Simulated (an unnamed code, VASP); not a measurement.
# SnTeS: VASP beside the unnamed code, part 2 of 3

Wanted: the spread between two codes on one cell, functional and k mesh. The cell is taken from a series of runs on this material, whose earlier steps may have relaxed, scaled, displaced or heated it; both programs get it as it stands.

VASP 6.6.1 and the unnamed code.

So far: The structure; the unnamed code: zone-centre phonons, PBE, pair 1.

## (3) VASP: zone-centre phonons, PBE, pair 1

Level of this step: PBE; plane waves and PAW (Sn_d, S, Te) (VASP).

The same cell, functional, mesh and smearing now go to VASP, with its own data sets.

Lines of VASP's logs that name or quote its potential files are left out.

File INCAR:

```
SYSTEM = SnTeS
PREC = Accurate
ENCUT = 500
EDIFF = 1E-08
NELM = 120
ISMEAR = 1
SIGMA = 0.2
LREAL = .FALSE.
ALGO = Normal
GGA = PE
NBANDS = 19
LORBIT = 11
LWAVE = .FALSE.
LCHARG = .FALSE.
ISIF = 2
LDIPOL = .TRUE.
IDIPOL = 3
DIPOL = 0.5 0.5 0.332
LVHAR = .TRUE.
IBRION = 8
LASPH = .TRUE.
GGA_COMPAT = .FALSE.
NELMDL = -8
KPAR = 2
```

File POSCAR:

```
SnTeS
1.0
    3.8561403294      0.0000000000      0.0000000000
   -1.9280701647      3.3732479654      0.0000000000
    0.0000000000      0.0000000000     30.0000000000
Sn S Te
1 1 1
Direct
    0.9993450100      0.9986900200      0.3375754508
    0.3328560604      0.6657121207      0.3851013388
    0.6677989296      0.3355978593      0.2739898770
```

File KPOINTS:

```
Automatic mesh
0
Gamma
12 12 1
0 0 0
```

The projector-augmented-wave data sets are Sn_d, S and Te (PBE family, release 64).

Run with:

```
$ mpirun -np 2 vasp_std
```

Numbers of over 12 decimals in the logs are rounded to 6 here.

The log of the run:

```text
[banner, memory and clock lines left out]
running    2 mpi-ranks, on    1 nodes
 distrk:  each k-point on    1 cores,    2 groups
 distr:  one band on    1 cores,    1 groups

 POSCAR found type information on POSCAR SnS Te
 POSCAR found :  3 types and       3 ions
 LDA part: xc-table for (Slater+PW92), standard interpolation
 POSCAR, INCAR and KPOINTS ok, starting setup
 FFT: planning ... GRIDC
 FFT: planning ... GRID_SOFT
 FFT: planning ... GRID
 WAVECAR not read
 entering main loop
       N       E                     dE             d eps       ncg     rms          rms(c)
DAV:   1     0.169683099852E+03    0.16968E+03   -0.10174E+04  1978   0.985E+02
DAV:   2     0.810377324089E+01   -0.16158E+03   -0.15828E+03  2139   0.212E+02
DAV:   3    -0.112605625612E+02   -0.19364E+02   -0.19270E+02  2168   0.835E+01
[... 8 lines left out ...]
DAV:  12    -0.115319695776E+02    0.25965E-02   -0.28342E-02  2062   0.111E+00    0.396E-01
DAV:  13    -0.115321583628E+02   -0.18879E-03   -0.56650E-03  2267   0.361E-01    0.271E-01
DAV:  14    -0.115320356018E+02    0.12276E-03   -0.36276E-03  2129   0.277E-01    0.148E-01
[...]
DAV:  26    -0.115321492026E+02   -0.16194E-05   -0.10215E-08  1680   0.379E-04    0.375E-04
DAV:  27    -0.115321500161E+02   -0.81348E-06   -0.18153E-08  1754   0.351E-04    0.645E-04
DAV:  28    -0.115321502786E+02   -0.26253E-06   -0.30065E-09  1829   0.312E-04    0.243E-04
DAV:  29    -0.115321506961E+02   -0.41744E-06   -0.43885E-09  1571   0.261E-04    0.280E-04
DAV:  30    -0.115321507449E+02   -0.48848E-07    0.52456E-11  1897   0.979E-05    0.225E-04
DAV:  31    -0.115321508280E+02   -0.83114E-07   -0.43787E-10  1504   0.992E-05    0.768E-05
DAV:  32    -0.115321508635E+02   -0.35492E-07    0.99039E-11  1806   0.683E-05    0.806E-05
DAV:  33    -0.115321508703E+02   -0.67653E-08    0.35785E-10  1565   0.278E-05
   1 F= -.11532151E+02 E0= -.11531865E+02  d E =-.856279E-03
 Linear response reoptimize wavefunctions to high precision
DAV:   1    -0.115321508765E+02   -0.61855E-08    0.34568E-10  1639   0.294E-05
DAV:   2    -0.115321508764E+02    0.38199E-10    0.38538E-10  1418   0.996E-06
 Linear response DOF=           9
 Linear response progress:
  Degree of freedom:   1/  9
       N       E                     dE             d eps       ncg     rms          rms(c)
RMM:   1    -0.208699744230E+00   -0.20870E+00    0.68764E-01  3313   0.131E+01
RMM:   2    -0.214196247155E+00   -0.54965E-02   -0.14810E-02  5114   0.920E-01    0.883E-02
RMM:   3    -0.214113737549E+00    0.82510E-04   -0.13151E-03  5636   0.250E-01    0.480E-02
RMM:   4    -0.213856059530E+00    0.25768E-03   -0.12487E-04  5704   0.814E-02    0.205E-02
RMM:   5    -0.213746865697E+00    0.10919E-03   -0.21730E-05  5658   0.332E-02    0.554E-03
RMM:   6    -0.213751913996E+00   -0.50483E-05   -0.28429E-06  6314   0.126E-02    0.248E-03
RMM:   7    -0.213759318539E+00   -0.74045E-05   -0.64737E-07  6200   0.492E-03    0.572E-04
RMM:   8    -0.213761612467E+00   -0.22939E-05   -0.82201E-08  6318   0.210E-03    0.140E-04
RMM:   9    -0.213762248013E+00   -0.63555E-06   -0.42515E-08  6370   0.920E-04    0.588E-05
RMM:  10    -0.213762617924E+00   -0.36991E-06    0.41984E-08  6260   0.437E-04    0.413E-05
[...]
RMM:  10    -0.102485216752E+00   -0.15939E-06   -0.39307E-07  5685   0.110E-04    0.281E-05
RMM:  11    -0.102485360460E+00   -0.14371E-06    0.36207E-08  6360   0.398E-05    0.135E-05
RMM:  12    -0.102485354256E+00    0.62040E-08    0.19008E-07  5943   0.207E-05    0.470E-06
RMM:  13    -0.102485364634E+00   -0.10378E-07    0.25788E-09  6169   0.110E-05    0.664E-07
RMM:  14    -0.102485366980E+00   -0.23456E-08   -0.50040E-08  4789   0.862E-06    0.394E-07
 first order change of Fermi-energy  -0.32163E-03
 force on displaced ion       2 direction 1 :  -2.585  -0.003   0.001
 Linear response progress:
  Degree of freedom:   5/  9
       N       E                     dE             d eps       ncg     rms          rms(c)
RMM:   1    -0.103406998284E+00   -0.10341E+00    0.35657E-02  3818   0.180E+00
RMM:   2    -0.101948807982E+00    0.14582E-02   -0.36897E-03  3004   0.351E-01    0.118E-01
RMM:   3    -0.102255535429E+00   -0.30673E-03   -0.29342E-04  3130   0.105E-01    0.546E-02
RMM:   4    -0.102575958538E+00   -0.32042E-03   -0.77306E-05  3214   0.493E-02    0.130E-02
RMM:   5    -0.102626992867E+00   -0.51034E-04   -0.57557E-06  3373   0.152E-02    0.586E-03
RMM:   6    -0.102615597738E+00    0.11395E-04   -0.86179E-07  3363   0.502E-03    0.278E-03
RMM:   7    -0.102618774792E+00   -0.31771E-05   -0.39267E-08  3264   0.150E-03    0.177E-03
[...]
RMM:   7    -0.128365237226E+00   -0.12041E-03   -0.10098E-05  3327   0.126E-02    0.241E-03
RMM:   8    -0.128376297112E+00   -0.11060E-04   -0.98504E-07  3450   0.374E-03    0.191E-03
RMM:   9    -0.128419172778E+00   -0.42876E-04   -0.10306E-06  3032   0.338E-03    0.120E-03
RMM:  10    -0.128441080328E+00   -0.21908E-04   -0.53946E-07  3289   0.201E-03    0.727E-04
RMM:  11    -0.128458263304E+00   -0.17183E-04   -0.12072E-06  2986   0.208E-03    0.296E-04
RMM:  12    -0.128457411889E+00    0.85141E-06    0.11245E-06  3385   0.753E-04    0.172E-04
RMM:  13    -0.128460272596E+00   -0.28607E-05    0.65077E-07  3225   0.977E-04    0.102E-04
RMM:  14    -0.128459427068E+00    0.84553E-06   -0.25193E-08  3332   0.353E-04    0.113E-04
[...]
RMM:  18    -0.128456604128E+00    0.17162E-06   -0.66080E-09  3357   0.532E-05    0.977E-06
RMM:  19    -0.128456520262E+00    0.83865E-07   -0.28877E-08  3389   0.292E-05    0.272E-06
RMM:  20    -0.128456559855E+00   -0.39593E-07    0.23352E-08  3396   0.170E-05    0.164E-06
RMM:  21    -0.128456619027E+00   -0.59171E-07    0.59139E-09  3272   0.117E-05    0.127E-06
RMM:  22    -0.128456720634E+00   -0.10161E-06    0.35928E-09  3396   0.110E-05    0.822E-07
RMM:  23    -0.128456772398E+00   -0.51763E-07    0.18881E-09  3089   0.830E-06    0.383E-07
RMM:  24    -0.128456811962E+00   -0.39564E-07    0.67770E-09  3044   0.825E-06    0.285E-07
RMM:  25    -0.128456812957E+00   -0.99496E-09    0.14014E-09  2626   0.746E-06    0.127E-07
 first order change of Fermi-energy  -0.11906E+01
 force on displaced ion       2 direction 3 :  -0.000   0.101  -9.146
 Linear response progress:
  Degree of freedom:   7/  9
       N       E                     dE             d eps       ncg     rms          rms(c)
RMM:   1    -0.422168754985E-01   -0.42217E-01    0.22630E-02  6330   0.864E-01
RMM:   2    -0.419656149866E-01    0.25126E-03   -0.17376E-03  5004   0.223E-01    0.553E-02
RMM:   3    -0.420750143387E-01   -0.10940E-03   -0.11653E-04  5556   0.657E-02    0.350E-02
[... 4 lines left out ...]
RMM:   8    -0.422223398728E-01   -0.56598E-06    0.78031E-08  5733   0.315E-04    0.371E-05
RMM:   9    -0.422223612972E-01   -0.21424E-07    0.15861E-07  6270   0.103E-04    0.206E-05
RMM:  10    -0.422223329153E-01    0.28382E-07    0.36877E-08  5889   0.339E-05    0.877E-06
RMM:  11    -0.422223310385E-01    0.18769E-08   -0.14672E-09  6030   0.168E-05    0.213E-06
 first order change of Fermi-energy  -0.43114E-04
 force on displaced ion       3 direction 1 :  -1.726   0.000  -0.001
 Linear response progress:
  Degree of freedom:   8/  9
       N       E                     dE             d eps       ncg     rms          rms(c)
RMM:   1    -0.424325338758E-01   -0.42433E-01    0.23638E-02  3677   0.869E-01
RMM:   2    -0.422190629223E-01    0.21347E-03   -0.17417E-03  2910   0.222E-01    0.558E-02
RMM:   3    -0.423273314104E-01   -0.10827E-03   -0.11337E-04  3216   0.651E-02    0.356E-02
RMM:   4    -0.424536685001E-01   -0.12634E-03   -0.20145E-05  3234   0.295E-02    0.748E-03
RMM:   5    -0.424770904539E-01   -0.23422E-04   -0.13374E-06  3530   0.793E-03    0.277E-03
RMM:   6    -0.424768397147E-01    0.25074E-06   -0.13656E-07  3235   0.299E-03    0.614E-04
RMM:   7    -0.424771002908E-01   -0.26058E-06   -0.54689E-08  3375   0.936E-04    0.281E-04
RMM:   8    -0.424774974410E-01   -0.39715E-06   -0.52007E-08  3220   0.335E-04    0.132E-04
RMM:   9    -0.424778734957E-01   -0.37605E-06    0.49152E-08  3353   0.204E-04    0.250E-05
RMM:  10    -0.424778348601E-01    0.38636E-07    0.87303E-08  3564   0.551E-05    0.136E-05
RMM:  11    -0.424778439631E-01   -0.91030E-08   -0.43262E-08  3389   0.248E-05    0.329E-06
 first order change of Fermi-energy   0.35370E-01
 force on displaced ion       3 direction 2 :   0.000  -1.824   0.011
 Linear response progress:
  Degree of freedom:   9/  9
       N       E                     dE             d eps       ncg     rms          rms(c)
RMM:   1    -0.816221565249E-01   -0.81622E-01    0.48023E-02  3573   0.149E+00
RMM:   2    -0.728774720143E-01    0.87447E-02   -0.88316E-03  3323   0.456E-01    0.210E-01
RMM:   3    -0.729476101985E-01   -0.70138E-04   -0.58667E-03  3239   0.314E-01    0.191E-01
[... 8 lines left out ...]
RMM:  12    -0.708697451537E-01   -0.36666E-05   -0.25637E-07  3183   0.766E-04    0.229E-04
RMM:  13    -0.708711316641E-01   -0.13865E-05   -0.74389E-07  3420   0.105E-03    0.145E-04
RMM:  14    -0.708707956640E-01    0.33600E-06    0.11453E-07  3410   0.232E-04    0.873E-05
[...]
RMM:  18    -0.708675271024E-01    0.29411E-06    0.42280E-08  3382   0.611E-05    0.128E-05
RMM:  19    -0.708673217747E-01    0.20533E-06   -0.14288E-08  3289   0.387E-05    0.551E-06
RMM:  20    -0.708673421752E-01   -0.20401E-07    0.17243E-08  3496   0.149E-05    0.270E-06
RMM:  21    -0.708673689228E-01   -0.26748E-07    0.90951E-09  3193   0.102E-05    0.154E-06
RMM:  22    -0.708674149720E-01   -0.46049E-07    0.42715E-09  3276   0.704E-06    0.103E-06
RMM:  23    -0.708674873121E-01   -0.72340E-07    0.39424E-09  3170   0.577E-06    0.597E-07
RMM:  24    -0.708675447242E-01   -0.57412E-07    0.23548E-09  3129   0.503E-06    0.691E-07
RMM:  25    -0.708675524986E-01   -0.77743E-08    0.23202E-09  2522   0.382E-06    0.284E-07
 first order change of Fermi-energy  -0.11748E+01
 force on displaced ion       3 direction 3 :   0.000   0.009  -5.736
 Linear response finished
```

Parts of OUTCAR (step 3):

```text
ion  position               nearest neighbor table
   1  0.999  0.999  0.338-   2 2.65   2 2.65   2 2.66   3 2.94   3 2.94   3 2.94
   2  0.333  0.666  0.385-   1 2.65   1 2.65   1 2.66
   3  0.668  0.336  0.274-   1 2.94   1 2.94   1 2.94

  LATTYP: Found a base centered orthorhombic cell.
 ALAT       =     3.8561403294
 B/A-ratio  =     1.7495462702
 C/A-ratio  =     7.7797998613

 Subroutine GETGRP returns: Found  2 space group operations
 (whereof  2 operations were pure point group operations)

The static configuration has the point symmetry C_1h.

 Found     43 irreducible k-points:

   k-points           NKPTS =     43   k-points in BZ     NKDIM =     43   number of bands    NBANDS=     19

   dimension x,y,z NGX =    28 NGY =   28 NGZ =  224
   dimension x,y,z NGXF=    56 NGYF=   56 NGZF=  448

   ENCUT  =  500.0 eV  36.75 Ry    6.06 a.u.   7.03  7.08 54.70*2*pi/ulx,y,z

   NELECT =      26.0000    total number of electrons

 k-points in reciprocal lattice and weights: Automatic mesh
   0.00000000  0.00000000  0.00000000       0.007
   0.08333333 -0.00000000  0.00000000       0.028
   0.16666667 -0.00000000  0.00000000       0.028
   0.25000000 -0.00000000  0.00000000       0.028
   0.33333333 -0.00000000  0.00000000       0.028
   0.41666667 -0.00000000  0.00000000       0.028
   0.50000000 -0.00000000  0.00000000       0.014
   0.00000000  0.08333333  0.00000000       0.014
   0.08333333  0.08333333  0.00000000       0.028
[...]
0.16666667  0.41666667  0.00000000       0.014
   0.00000000  0.50000000  0.00000000       0.007

 dipolmoment           0.000000      0.000000      0.048939 electrons x Angstroem

 average (electrostatic) potential at core
       1-110.2916       2 -94.4699       3 -96.9751

  Total        0.2826280      0.1633613      0.0002943      0.0000000      0.0020934      0.0000000
  in kB        1.1603883      0.6707141      0.0012083      0.0000000      0.0085949      0.0000000
  external PRESSURE =       0.6107703 kB  Pullay stress =       0.0000000 kB

  energy-cutoff  :      500.00
  volume of cell :      390.23
      direct lattice vectors                 reciprocal lattice vectors
     3.856140329  0.000000000  0.000000000     0.259326662  0.148225095  0.000000000
    -1.928070165  3.373247965  0.000000000     0.000000000  0.296450190  0.000000000
     0.000000000  0.000000000 30.000000000     0.000000000  0.000000000  0.033333333

 POSITION                                       TOTAL-FORCE (eV/Angst)
 -----------------------------------------------------------------------------------
      1.92807      3.36883     10.12726        -0.000000     -0.000889      0.004810
      0.00000      2.24561     11.55304         0.000000      0.001097      0.002476
      1.92807      1.13205      8.21970         0.000000     -0.000208     -0.007286
 -----------------------------------------------------------------------------------
    total drift:                               -0.000000      0.000337     -0.001420

 Eigenvectors and eigenvalues of the dynamical matrix
 ----------------------------------------------------

   1 f  =    8.934829 THz    56.139188 2PiTHz  298.033825 cm-1    36.951468 meV
             X         Y         Z           dx          dy          dz
      1.928070  3.368829 10.127264    -0.000000    0.007535   -0.359484
      0.000000  2.245612 11.553040    -0.000000   -0.015526    0.931908
      1.928070  1.132055  8.219696     0.000000    0.000327    0.044955

   2 f  =    4.912168 THz    30.864059 2PiTHz  163.852274 cm-1    20.315084 meV
             X         Y         Z           dx          dy          dz
      1.928070  3.368829 10.127264     0.454764   -0.000000    0.000000
      0.000000  2.245612 11.553040    -0.890552   -0.000000    0.000000
      1.928070  1.132055  8.219696     0.010288   -0.000000   -0.000000

   3 f  =    4.758452 THz    29.898236 2PiTHz  158.724874 cm-1    19.679367 meV
             X         Y         Z           dx          dy          dz
      1.928070  3.368829 10.127264    -0.000000   -0.442748    0.006673
      0.000000  2.245612 11.553040    -0.000000    0.895903    0.021808
      1.928070  1.132055  8.219696     0.000000   -0.024292   -0.014915

   4 f  =    3.770392 THz    23.690075 2PiTHz  125.766756 cm-1    15.593083 meV
             X         Y         Z           dx          dy          dz
      1.928070  3.368829 10.127264    -0.000000    0.005381    0.408148
      0.000000  2.245612 11.553040    -0.000000   -0.019947    0.200023
      1.928070  1.132055  8.219696     0.000000    0.004683   -0.890481

   5 f  =    2.544776 THz    15.989302 2PiTHz   84.884606 cm-1    10.524345 meV
             X         Y         Z           dx          dy          dz
      1.928070  3.368829 10.127264    -0.000000   -0.617377   -0.000526
      0.000000  2.245612 11.553040    -0.000000   -0.285105   -0.000515
      1.928070  1.132055  8.219696     0.000000    0.733159    0.006155

   6 f  =    2.480671 THz    15.586518 2PiTHz   82.746291 cm-1    10.259228 meV
             X         Y         Z           dx          dy          dz
      1.928070  3.368829 10.127264     0.609474   -0.000000   -0.000000
      0.000000  2.245612 11.553040     0.302766   -0.000000   -0.000000
      1.928070  1.132055  8.219696    -0.732717    0.000000   -0.000000

   7 f/i=    0.011572 THz     0.072711 2PiTHz    0.386012 cm-1     0.047859 meV
             X         Y         Z           dx          dy          dz
      1.928070  3.368829 10.127264     0.000000   -0.650171   -0.000376
      0.000000  2.245612 11.553040     0.000000   -0.339728   -0.000303
      1.928070  1.132055  8.219696     0.000000   -0.679604   -0.000133

   8 f/i=    0.014273 THz     0.089678 2PiTHz    0.476089 cm-1     0.059027 meV
             X         Y         Z           dx          dy          dz
      1.928070  3.368829 10.127264     0.649408    0.000000    0.000000
      0.000000  2.245612 11.553040     0.339484    0.000000    0.000000
      1.928070  1.132055  8.219696     0.680456    0.000000    0.000000

   9 f/i=    1.487590 THz     9.346801 2PiTHz   49.620646 cm-1     6.152173 meV
             X         Y         Z           dx          dy          dz
      1.928070  3.368829 10.127264    -0.000000    0.003453    0.839131
      0.000000  2.245612 11.553040    -0.000000   -0.004405    0.301765
      1.928070  1.132055  8.219696    -0.000000   -0.001789    0.452506

 ELASTIC MODULI CONTR FROM IONIC RELAXATION (kBar)
 Direction    XX          YY          ZZ          XY          YZ          ZX
 --------------------------------------------------------------------------------
 XX         -62.2613    -39.3330    -73.0457      0.0000      9.2829     -0.0000
 YY         -39.3330    -59.3064    -71.3224      0.0000     -9.5637     -0.0000
 ZZ         -73.0457    -71.3224   -135.7267      0.0000     -0.2115     -0.0000
 XY           0.0000      0.0000      0.0000     -2.2283     -0.0000      2.9473
 YZ           9.2829     -9.5637     -0.2115     -0.0000    -25.2909      0.0000
 ZX          -0.0000     -0.0000     -0.0000      2.9473      0.0000    -69.4401
 --------------------------------------------------------------------------------

 vacuum level on the upper side and lower side of the slab         2.671         1.990
```

Energies printed during the response cycles are not total energies of the cell.

## (4) Differences

Known differences besides the potentials themselves: the unnamed code cuts the interaction across the vacuum, VASP repeats the sheet with a dipole correction (LDIPOL); the data sets hold 36 valence electrons in the unnamed code (on its PAW soft_1 files) and 26 in VASP; the cutoff is 420 eV in the unnamed code and 500 eV in VASP. Total energies have different zeros and are not compared.

The two programs side by side:

| quantity | unnamed code | VASP | difference |
| --- | --- | --- | --- |
| frequency 1 of the sorted lists (cm⁻¹) | 0.0 | -49.6 | +49.6 |

That frequency is where the two lists differ most. Here are all the zone-centre modes by rising frequency (cm⁻¹; imaginary ones negative). Three are rigid translations and should lie at zero:

| program | modes |
| --- | --- |
| unnamed code | 0.0, 0.0, 0.0, 82.3, 84.5, 135.8, 159.9, 165.1, 287.4 |
| VASP | -49.6, -0.5, -0.4, 82.7, 84.9, 125.8, 158.7, 163.9, 298.0 |

Not compared: the zone-centre modes one by one (VASP has an acoustic mode far from zero). Where the cell holds vacuum, a pressure given here is an average over it and none of the material.

## (5) Further runs

Further runs change the set-up of one program: the unnamed code's method, potentials or start, or VASP's data sets, cutoff or form of LDA. The table gives that difference for each run.

| run | frequency 1 of the sorted lists (cm⁻¹) |
| --- | --- |
| as above | 50 |
| VASP with the data sets Sn_sv_GW, S and Te and a cutoff of 600 eV | 228 |

## Going back: the dipole correction in a response run

The input of VASP's phonon run in step 3 combines linear response (IBRION = 8) with the dipole correction (LDIPOL). VASP doesn't warn of that, but in this version the combination can spoil the modes that move atoms along the normal. The modes show it: a free slab can be moved in any direction at no cost, so three of them must be zero, yet only two lie within 10 cm⁻¹ of zero.

The rerun leaves the dipole correction out. Changes to INCAR:

```diff
-LDIPOL = .TRUE.
-IDIPOL = 3
-DIPOL = 0.5 0.5 0.332
-LVHAR = .TRUE.
-KPAR = 2
+KPAR = 8
```

KPAR shares the k points among the ranks. Before and after:

| run | LDIPOL |
| --- | --- |
| first run | on |
| rerun | off |
| finite displacements | on |

The modes in cm⁻¹, with imaginary ones negative and each column sorted, so that a row need not be the same vibration throughout:

| no. | first run | rerun | finite displacements | unnamed code, unchanged |
| --- | --- | --- | --- | --- |
| 1 | -49.6 | -0.5 | -0.4 | 0.0 |
| 2 | -0.5 | -0.4 | -0.3 | 0.0 |
| 3 | -0.4 | -0.1 | 0.0 | 0.0 |
| 4 | 82.7 | 82.8 | 82.7 | 82.3 |
| 5 | 84.9 | 84.9 | 84.8 | 84.5 |
| 6 | 125.8 | 136.2 | 136.4 | 135.8 |
| 7 | 158.7 | 158.7 | 158.6 | 159.9 |
| 8 | 163.9 | 163.8 | 163.9 | 165.1 |
| 9 | 298.0 | 287.7 | 288.0 | 287.4 |

Finite displacements (IBRION = 6) are an independent check, and do work with the dipole correction. Row by row, the rerun and that check differ by at most 0.4 cm⁻¹. The first run was on 2 MPI ranks of Intel Xeon 6975P-C (Granite Rapids), shared host. The new runs used another build of VASP 6.6.1, on 8 MPI ranks of AMD EPYC (Zen 3) in a virtual machine, shared host.

The same test was made on these other runs of the study (modes are numbered from the lowest):

| run | quantity | first | rerun |
| --- | --- | --- | --- |
| PBE phonon run, Sn_sv_GW + S + Te | mode 1 (cm⁻¹) | -227.8 | -2.4 |
|  | mode 9 (cm⁻¹) | 412.1 | 288.0 |

The run with the data sets Sn_sv_GW, S and Te had the dipole correction on too, so the difference in frequency given for it above doesn't measure what the data sets change. Row by row, its rerun and the unnamed code differ by at most 2.4 cm⁻¹.

Row by row, the first run and the rerun differ most at no. 1 (-49.6 against -0.5 cm⁻¹), no. 6 (125.8 against 136.2 cm⁻¹) and no. 9 (298.0 against 287.7 cm⁻¹). Row by row, the rerun and the unnamed code differ by at most 1.3 cm⁻¹. These values supersede the first ones. Other numbers and conclusions that rest on the first run may be off too.

(Part 2 of 3 ends here.)

[Lines on the potential files, build, host, timing and source positions are cut from VASP's logs without a mark.]

[Logs are printed without paths, hosts, clocks, repeated set-up lines and the standing remarks that a program may print on its own settings, such as how far it seeks lower states.]

[Hosts, paths, dates, database ids (printed as entryN), source tags and the programs' standing remarks are cut or masked in the printed files.]

[VASP runs that did not converge can be left out without a line of their own.]
